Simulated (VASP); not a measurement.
Input of a VASP 6.6.1 run:

Contents of INCAR:

```
PREC = Accurate
ENCUT = 500
EDIFF = 1E-7
ISMEAR = -1
SIGMA = 0.05
LREAL = False
LASPH = True
NELM = 120
ALGO = Normal
ISIF = 3
LWAVE = False
LCHARG = False
GGA = PE
IBRION = 2
NSW = 80
EDIFFG = -0.01
PSTRESS = 200.0
GGA_COMPAT = False
NELMIN = 4
```

KPOINTS

```
Automatic mesh
0
Gamma
  4 4 4
```

File POSCAR:

```
GaSb3
1.0
    0.0000000000      3.7305950000      3.7305950000
    3.7305950000      0.0000000000      3.7305950000
    3.7305950000      3.7305950000      0.0000000000
Ga Sb
1 3
Direct
    0.0000000000      0.0000000000      0.0000000000
    0.2500000000      0.2500000000      0.2500000000
    0.7500000000      0.7500000000      0.7500000000
    0.5000000000      0.5000000000      0.5000000000
```

Potentials or basis: VASP PAW PBE potentials, release 64 (Ga_d, Sb).

Command:

```console
$ cat potpaw_PBE.64/Ga_d/POTCAR potpaw_PBE.64/Sb/POTCAR > POTCAR
$ mpirun -np 1 vasp_std > vasp.out
```

Task: What does it give for the space group after relaxing (to 0.1 Å)?

Result: Fm-3m (No. 225).

Task: What does it give for the relaxed volume?

Result: 20.20 Å³/atom.

The path:
| step | energy change (eV) | largest force (eV/Å) | pressure (GPa) | volume (Å³) |
| --- | --- | --- | --- | --- |
| 1 | 0.0000 | 0.0000 | -2.39 | 103.84 |
| 2 | 8.7931 | 0.0000 | 115.46 | 58.30 |
| 3 | 0.6870 | 0.0000 | 16.82 | 82.63 |
| 4 | 0.8229 | 0.0000 | 18.90 | 81.41 |
| 5 | 0.8982 | 0.0000 | 20.02 | 80.79 |

Caveat: the k points lie up to 0.40 Å⁻¹ apart in the final cell; the cell is relaxed towards a set pressure, so the run minimises the enthalpy, not the energy; the volume moved by over 15 % at a fixed basis, so the end points are rough; the highest band isn't always empty, so the run may have too few bands.

The PBE cell relaxation behind this (4 atoms in its input) needed 93 s of wall time on one MPI rank of Intel Xeon 6975P-C (Granite Rapids). The host was shared with other jobs, which can slow a run.

Refining the calculation:

There is a warning in the output of the VASP run above:

```
Your highest band is occupied at some k-points! Unless you are
performing a calculation for an insulator or semiconductor, without
unoccupied bands, you have included TOO FEW BANDS!! Please increase
the parameter NBANDS in file INCAR to ensure that the highest band
is unoccupied at all k-points. It is always recommended to include
a few unoccupied bands to accelerate the convergence of
molecular-dynamics runs (even for insulators or semiconductors),
since the presence of unoccupied bands improves wavefunction
prediction and helps to suppress 'band-crossings'.
```

With 18 bands the highest one wasn't always empty. A run without an empty band can't tell whether further states should be occupied, and if they should, its results are off.

The run was repeated with this line in the INCAR, and nothing else changed:

```
NBANDS = 26
```

The warning no longer appears.

|  | first run | second run |
| --- | --- | --- |
| relaxed volume per atom (Å³) | 20.20 | 20.20 |

Here the values hardly move, which could only be known by checking.

Both runs used VASP 6.6.1, the later one in a build with local bug fixes. The second took 83 s on one core of an Intel Xeon 6975P-C, on a shared host.
